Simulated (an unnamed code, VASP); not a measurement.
# GeS2: VASP beside the unnamed code, part 3 of 3

Wanted: the spread between two codes on one cell, functional and k mesh. The cell is taken from a series of runs on this material, whose earlier steps may have relaxed, scaled, displaced or heated it; both programs get it as it stands.

VASP 6.6.1 and the unnamed code.

So far: Starting point; the unnamed code: zone-centre phonons, PBE, pair 1; VASP: zone-centre phonons, PBE, pair 1; Differences.

### Step 5. The unnamed code: zone-centre phonons, PBE, pair 2

Level of this step: the unnamed code beside VASP: Kohn-Sham DFT, plane waves, PBE (unnamed code).

Second derivatives magnify differences that forces hide, and they need a tight electronic threshold.

The cell is taken from a series of runs on this material, whose earlier steps may have relaxed, scaled, displaced or heated it; both programs get it as it stands.

File input.yaml:

```yaml
crystal:
  lattice:
    - [3.3840616871, 0.0, 0.0]
    - [-1.6920308435, 3.0479107246, 0.0]
    - [0.0, 0.0, 30.0]
  atoms:
    - { symbol: Ge, position: [0.3315654106, 0.6631308211, 0.3333333333] }
    - { symbol: S, position: [0.6675506281, 0.3351012561, 0.3844936404] }
    - { symbol: S, position: [0.6675506281, 0.3351012561, 0.2821730262] }
  periodic: [true, true, false]
kpoints:
  mp_grid: { grid: [15, 15, 1] }
hamiltonian:
  xc: pbe
  pseudopotentials: { kind: paw, paw: { folder: soft_1 } }
scf:
  occupations: { method: methfessel_paxton, width: 0.2 }
output:
  eigenvalues: true
phonons:
  method: dfpt
```

The run is started by

```
$ dft run input.yaml --threads 4 --pin off --max-ram 16384MiB --backend cpu --events-out ev --progress --plain --runs-dir out
```

Numbers of over 12 decimals in the logs are rounded to 6 here.

The program printed:

```text
[...]
Crystal: 3 atoms, lattice volume = 309.430 Å³
Basis set: ecut = 420 eV, 6035 PW (Γ), exchange–correlation on 48×48×432 points (8 copies of the dense FFT grid, shifted against one another)
Bands: 17, of which v1, the nominal top of the filled ones, is band 13 counted from 1 (12 counted from 0)
Symmetry: 4 space group operations
k-points: 64 of 225 (irreducible under 2 space group operations, time reversal used)
[...]
k-point 2: bands = [... 9 lower, -7.9523, -7.4190, -7.0089, -6.1159, -4.6450, -2.5109, -1.3497, -0.8611]
  k-point 63: bands = [... 9 lower, -10.2295, -9.9030, -7.8551, -6.5849, -5.2154, -2.7728, -1.0880, -0.6106]
[...]
ASR residual: 3.062e-5 → 0.000e0 eV/Å²; symmetrization residual: 4.116e-6 eV/Å²
  ASR residual per site (eV/Å²): 3.06e-5 1.40e-5 1.40e-5
  Γ frequencies (cm⁻¹): -212.88 -200.38 0.00 0.00 0.00 147.35 173.76 318.96 366.75
[...]
[key lines of the parts left out:]
SCF converged after 11 iterations
Free energy (F): -6098.584263 eV
Fermi energy:    -6.152698 eV
```

Elapsed: 72 s, on 4 threads of Arm Neoverse V1, shared host; peak memory 1.5 GiB.

### Step 6. VASP: zone-centre phonons, PBE, pair 2

The same cell, functional, mesh and smearing now go to VASP, with its own data sets.

File INCAR:

```
SYSTEM = GeS2
PREC = Accurate
ENCUT = 500
EDIFF = 1E-08
NELM = 120
ISMEAR = 1
SIGMA = 0.2
LREAL = .FALSE.
ALGO = Normal
GGA = PE
NBANDS = 19
LORBIT = 11
LWAVE = .FALSE.
LCHARG = .FALSE.
ISIF = 2
LDIPOL = .TRUE.
IDIPOL = 3
DIPOL = 0.5 0.5 0.333
LVHAR = .TRUE.
IBRION = 8
LASPH = .TRUE.
GGA_COMPAT = .FALSE.
NELMDL = -8
KPAR = 2
```

File POSCAR:

```
GeS2
1.0
    3.3840616871      0.0000000000      0.0000000000
   -1.6920308435      3.0479107246      0.0000000000
    0.0000000000      0.0000000000     30.0000000000
Ge S
1 2
Direct
    0.3315654106      0.6631308211      0.3333333333
    0.6675506281      0.3351012561      0.3844936404
    0.6675506281      0.3351012561      0.2821730262
```

File KPOINTS:

```
Automatic mesh
0
Gamma
15 15 1
0 0 0
```

Potentials, in the order of the species: Ge_d and S (PBE family, release 64).

The run is started by

```
$ mpirun -np 2 vasp_std
```

The program printed:

```text
[... set-up lines as in an earlier step ...]
 entering main loop
       N       E                     dE             d eps       ncg     rms          rms(c)
DAV:   1     0.191541940810E+03    0.19154E+03   -0.10926E+04  2579   0.122E+03
DAV:   2     0.153166106291E+02   -0.17623E+03   -0.17041E+03  3243   0.240E+02
DAV:   3    -0.116827746977E+02   -0.26999E+02   -0.26779E+02  3318   0.112E+02
DAV:   4    -0.126112109136E+02   -0.92844E+00   -0.91885E+00  3451   0.263E+01
[...]
DAV:  25    -0.122102717057E+02   -0.87090E-07   -0.94516E-10  2466   0.134E-04    0.159E-05
DAV:  26    -0.122102717270E+02   -0.21255E-07    0.14123E-10  2315   0.869E-05    0.421E-06
DAV:  27    -0.122102717365E+02   -0.95206E-08    0.24879E-10  2115   0.477E-05
   1 F= -.12210272E+02 E0= -.12211583E+02  d E =0.393361E-02
 Linear response reoptimize wavefunctions to high precision
DAV:   1    -0.122102717407E+02   -0.42528E-08    0.29289E-10  2570   0.366E-05
DAV:   2    -0.122102717408E+02   -0.23647E-10    0.32198E-10  1702   0.210E-05
 Linear response DOF=           6
 Linear response progress:
[...]
RMM:  12    -0.991934583836E-01   -0.60948E-07    0.10723E-07  5248   0.482E-05    0.708E-06
RMM:  13    -0.991934546917E-01    0.36919E-08    0.12187E-07  5323   0.214E-05    0.703E-06
RMM:  14    -0.991934517149E-01    0.29767E-08   -0.14928E-09  5163   0.432E-05    0.289E-06
 first order change of Fermi-energy  -0.44545E-01
 force on displaced ion       2 direction 2 :   0.000   2.033   0.176
 Linear response progress:
  Degree of freedom:   6/  6
       N       E                     dE             d eps       ncg     rms          rms(c)
RMM:   1    -0.172157062948E+00   -0.17216E+00   -0.11585E-01  5552   0.216E+00
RMM:   2    -0.140916947085E+00    0.31240E-01   -0.18413E-02  4977   0.709E-01    0.310E-01
RMM:   3    -0.139589440167E+00    0.13275E-02   -0.10839E-02  4927   0.351E-01    0.246E-01
RMM:   4    -0.137091356122E+00    0.24981E-02   -0.14578E-03  4743   0.169E-01    0.697E-02
[...]
RMM:  23    -0.137677878896E+00   -0.59539E-07   -0.47964E-09  4861   0.696E-06    0.498E-07
RMM:  24    -0.137677897653E+00   -0.18757E-07   -0.47752E-09  4733   0.401E-06    0.184E-07
RMM:  25    -0.137677906545E+00   -0.88917E-08   -0.22599E-09  4170   0.358E-06    0.590E-08
 first order change of Fermi-energy   0.60748E+00
 force on displaced ion       2 direction 3 :   0.000   0.140 -13.593
 Linear response finished
```

Parts of OUTCAR (step 6):

```text
  Total       -0.7768105     -2.2106104     -0.0773888     -0.0000000      0.0000000      0.0000000
  in kB       -4.0222022    -11.4461921     -0.4007072     -0.0000000      0.0000000      0.0000000
  external PRESSURE =      -5.2897005 kB  Pullay stress =       0.0000000 kB

 POSITION                                       TOTAL-FORCE (eV/Angst)
 -----------------------------------------------------------------------------------
      0.00000      2.02116     10.00000        -0.000000     -0.005173      0.000000
      1.69203      1.02136     11.53481         0.000000      0.002587     -0.014483
      1.69203      1.02136      8.46519         0.000000      0.002587      0.014483
 -----------------------------------------------------------------------------------
    total drift:                                0.000001     -0.000825      0.000025

[... 1 part as in an earlier step ...]

[... 1 further part left out ...]
```

### Step 7. Differences

Compared:

| quantity | unnamed code | VASP | difference |
| --- | --- | --- | --- |
| frequency 3 of the sorted lists (cm⁻¹) | 0.0 | -126.4 | +126.4 |

That frequency is where the two lists differ most. Here are all the zone-centre modes by rising frequency (cm⁻¹; imaginary ones negative). Three are rigid translations and should lie at zero:

```csv
program,modes
unnamed code,"-212.9, -200.4, 0.0, 0.0, 0.0, 147.3, 173.8, 319.0, 366.8"
VASP,"-214.1, -201.6, -126.4, -0.9, -0.7, 146.6, 172.8, 341.2, 366.4"
```

Not compared: the zone-centre modes one by one (VASP has an acoustic mode far from zero). Where the cell holds vacuum, a pressure given here is an average over it and none of the material.

### Step 8. What came out

```yaml
difference_in_frequency_3_of_the_sorted_lists_zone_centre_phonons_pbe_pair_1: 126 cm⁻¹
difference_in_frequency_3_of_the_sorted_lists_zone_centre_phonons_pbe_pair_2: 126 cm⁻¹
```

**Reading.** The difference in frequency 3 of the sorted lists is 126 cm⁻¹ (zone-centre phonons, PBE, pair 1). What causes the difference of the zone-centre phonons, PBE, pair 1 pair stays open here. What causes the difference of the zone-centre phonons, PBE, pair 2 pair stays open here. Such differences can come from data sets, numerical settings and the points named under the comparisons, not from the functional's error against experiment.

### Rerun: the dipole correction in a response run

Step 3, named below, is in an earlier part.

The input of VASP's phonon run in step 3 combines linear response (IBRION = 8) with the dipole correction (LDIPOL). VASP doesn't warn of that, but in this version the combination can spoil the modes that move atoms along the normal. The modes show it: a free slab can be moved in any direction at no cost, so three of them must be zero, yet only two lie within 10 cm⁻¹ of zero.

The rerun leaves the dipole correction out. Changes to INCAR:

```diff
-LDIPOL = .TRUE.
-IDIPOL = 3
-DIPOL = 0.5 0.5 0.333
-LVHAR = .TRUE.
-KPAR = 2
+KPAR = 8
```

KPAR shares the k points among the ranks. The runs of the test:

| run | LDIPOL |
| --- | --- |
| first run | on |
| rerun | off |
| finite displacements | on |

The modes in cm⁻¹, with imaginary ones negative and each column sorted, so that a row need not be the same vibration throughout:

| no. | first run | rerun | finite displacements |
| --- | --- | --- | --- |
| 1 | -214.1 | -214.1 | -214.2 |
| 2 | -202.3 | -202.2 | -202.3 |
| 3 | -126.3 | -0.7 | -0.3 |
| 4 | -0.7 | -0.4 | -0.2 |
| 5 | 0.0 | 0.0 | 0.0 |
| 6 | 144.9 | 144.9 | 144.7 |
| 7 | 172.5 | 172.5 | 172.1 |
| 8 | 341.0 | 318.2 | 318.6 |
| 9 | 367.1 | 367.0 | 366.7 |

Finite displacements (IBRION = 6) are an independent check, and do work with the dipole correction. Row by row, the rerun and that check differ by at most 0.5 cm⁻¹. The first run was on 2 MPI ranks of Intel Xeon 6975P-C (Granite Rapids), shared host. The new runs used another build of VASP 6.6.1, on 8 MPI ranks of AMD EPYC (Zen 3) in a virtual machine, shared host.

Other runs of this study shared this setting, and were rerun too (modes are numbered from the lowest):

| run | quantity | first | rerun |
| --- | --- | --- | --- |
| PBE phonon run, first cell vector 3.384 Å (step 6) | mode 3 (cm⁻¹) | -126.4 | -0.9 |
|  | mode 8 (cm⁻¹) | 341.2 | 318.3 |

Row by row, the first run and the rerun differ most at no. 3 (-126.3 against -0.7 cm⁻¹) and no. 8 (341.0 against 318.2 cm⁻¹). These values supersede the first ones. Other numbers and conclusions above still rest on the first settings, and may be off too.

[Lines on the potential files, build, host, timing and source positions are cut from VASP's logs without a mark.]

[Logs are printed without paths, hosts, clocks, repeated set-up lines and the standing remarks that a program may print on its own settings, such as how far it seeks lower states.]

[Hosts, paths, dates, database ids (printed as entryN), source tags and the programs' standing remarks are cut or masked in the printed files.]

[VASP runs that did not converge can be left out without a line of their own.]
